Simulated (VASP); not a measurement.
Here is a VASP 6.6.1 calculation.

POSCAR

```
TePb
1.0
    0.0000000000      3.2678555508      3.2678555508
    3.2678555508      0.0000000000      3.2678555508
    3.2678555508      3.2678555508      0.0000000000
Te Pb
1 1
Direct
    0.5000000000      0.5000000000      0.5000000000
    0.0000000000      0.0000000000      0.0000000000
```

Contents of INCAR.step1:

```
PREC = Accurate
ENCUT = 500
EDIFF = 1E-8
ISMEAR = 0
SIGMA = 0.01
LREAL = False
LASPH = True
NELM = 100
ALGO = Normal
LWAVE = True
LCHARG = False
GGA = PE
```

Contents of INCAR.step2:

```
PREC = Accurate
ENCUT = 500
EDIFF = 1E-8
ISMEAR = 0
SIGMA = 0.01
LREAL = False
LASPH = True
NELM = 1
ALGO = Exact
LWAVE = True
LCHARG = False
GGA = PE
NBANDS = 41
LOPTICS = True
ISTART = 1
```

The input INCAR.step3:

```
PREC = Accurate
ENCUT = 500
EDIFF = 1E-8
ISMEAR = 0
SIGMA = 0.01
LREAL = False
LASPH = True
ALGO = EVGW0
LWAVE = False
LCHARG = False
GGA = PE
NELMGW = 1
NBANDS = 41
ENCUTGW = 60
NOMEGA = 48
PRECFOCK = Fast
ISTART = 1
NBANDSGW = 19
```

Contents of KPOINTS:

```
regular mesh
0
Gamma
  2 2 2
```

Potentials or basis: VASP PAW PBE potentials, release 64 (Te_GW, Pb_d_GW).

Launch:

```console
$ cat potpaw_PBE.64/Te_GW/POTCAR potpaw_PBE.64/Pb_d_GW/POTCAR > POTCAR
$ cp INCAR.step1 INCAR
$ mpirun -np 1 vasp_std > vasp.out
$ cp INCAR.step2 INCAR
$ mpirun -np 1 vasp_std > vasp.out
$ cp INCAR.step3 INCAR
$ mpirun -np 1 vasp_std > vasp.out
```

Task: Predict the quasiparticle gap.

Result: 1.21 eV.

Task: Predict the least direct quasiparticle gap.

Result: 1.21 eV.

Task: Estimate the band gap on the k mesh, mean-field level.

Result: 0.65 eV, direct.

Caveat: the k points lie up to 0.83 Å⁻¹ apart; screening cutoff and mesh are small and nothing is extrapolated, so the quasiparticle values aren't converged; spin-orbit coupling is left out, which moves the levels of the heavy elements. A k mesh can miss the band edges.

The VASP run behind this (2 atoms in its input) needed 83 s on one MPI rank of Intel Xeon Platinum 8488C (Sapphire Rapids). The host was shared with other jobs.

Refining the calculation:

The output of the VASP run above holds a warning:

```
Automatic setting of frequency mesh for GW failed. Frequency mesh
properly not suitable for determining QP energies. Consider
increasing number of kpoints.
```

The frequency grid, with NOMEGA = 48 and OMEGAMAX left to VASP, is too coarse for a Kohn–Sham gap of 0.65 eV. The warning speaks of k-points, but it appears when OMEGAMAX/NOMEGA is more than about half the Kohn–Sham gap, and a denser frequency grid ends it on the same k mesh.

The run was repeated with these lines in the INCAR, all else as before:

```
NOMEGA = 112
OMEGAMAX = 30
```

The warning no longer appears. A third run, with NOMEGA = 208, tests whether that is enough.

|  | first run | second run | third run |
| --- | --- | --- | --- |
| quasiparticle gap (eV) | 1.21 | 0.87 | 0.87 |

The coarse grid made the gap 0.34 eV too wide. Refining further doesn't move it, so about 0.87 eV is the value to keep from these settings. The k mesh, the bands and the response cutoff are unchanged, so this says nothing about their convergence.

All runs used VASP 6.6.1, the later ones in a build with local bug fixes that don't change this comparison. The second took 38 s on one core of an Intel Xeon 6975P-C, on a shared host.
